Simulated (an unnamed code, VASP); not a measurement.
# Te: VASP beside the unnamed code

```
CELL_PARAMETERS angstrom
6.13307 0.00000 0.00000
0.00000 6.13307 0.00000
0.00000 0.00000 6.13307
ATOMIC_POSITIONS crystal
Te 0.00000 0.00000 0.00000
Te 0.50000 0.50000 0.50000
Te 0.25000 0.00000 0.50000
Te 0.75000 0.00000 0.50000
Te 0.50000 0.25000 0.00000
Te 0.50000 0.75000 0.00000
Te 0.00000 0.50000 0.25000
Te 0.00000 0.50000 0.75000
```

Alike in both runs: task relaxation of cell and atoms; functional LDA; k mesh 4 × 4 × 4; occupations fermi-dirac, width 0.1 eV; no spin polarisation.

```csv
,VASP,unnamed code
version,VASP 6.6.1,unnamed code
potentials or method,"VASP PAW LDA potentials, release 64 (Te)","plane waves (420 eV) with PAW, scalar-relativistic"
plane-wave cutoff (eV),600,420
valence electrons in the cell,48,128
```

```csv
,VASP,unnamed code,unnamed code less VASP
relaxed volume (Å³/atom),27.22,27.18,-0.039
relaxed length of the cell vector where the two differ most in proportion (Å),6.016,6.013,-0.0028
```

The unnamed code warns that its potentials were made for another functional, while VASP's fit it. LDA's correlation is that of Perdew and Zunger in VASP and of Perdew and Wang (1992) in the unnamed code. VASP's potentials hold 48 valence electrons a cell and the unnamed code's 128, so a difference there can come from the potentials and not from the codes.

Neither program's run includes spin-orbit coupling. Noted on VASP's run: too few bands were computed for a metal, which may touch its energy and stress.

A second look at the settings:

There is a warning in the output of the VASP run above:

```
Your highest band is occupied at some k-points! Unless you are
performing a calculation for an insulator or semiconductor, without
unoccupied bands, you have included TOO FEW BANDS!! Please increase
the parameter NBANDS in file INCAR to ensure that the highest band
is unoccupied at all k-points. It is always recommended to include
a few unoccupied bands to accelerate the convergence of
molecular-dynamics runs (even for insulators or semiconductors),
since the presence of unoccupied bands improves wavefunction
prediction and helps to suppress 'band-crossings'.
```

With 29 bands the highest one wasn't always empty. A run without an empty band can't tell whether further states should be occupied, and if they should, its results are off.

So the calculation was run again with this line in the INCAR, and nothing else changed:

```
NBANDS = 41
```

The warning no longer appears.

|  | first run | second run |
| --- | --- | --- |
| energy per atom, σ → 0 (eV) | -3.4021 | -3.4068 |
| relaxed volume per atom (Å³) | 27.22 | 27.19 |
| relaxed length of the first cell vector (Å) | 6.016 | 6.014 |

With the change the energy per atom falls by 0.0047 eV. As far as this setting goes, the second run's values are the better ones. The other settings and the input cell are as before, and weren't tested.

Both runs used VASP 6.6.1, the later one in a build with local bug fixes that don't change this comparison.
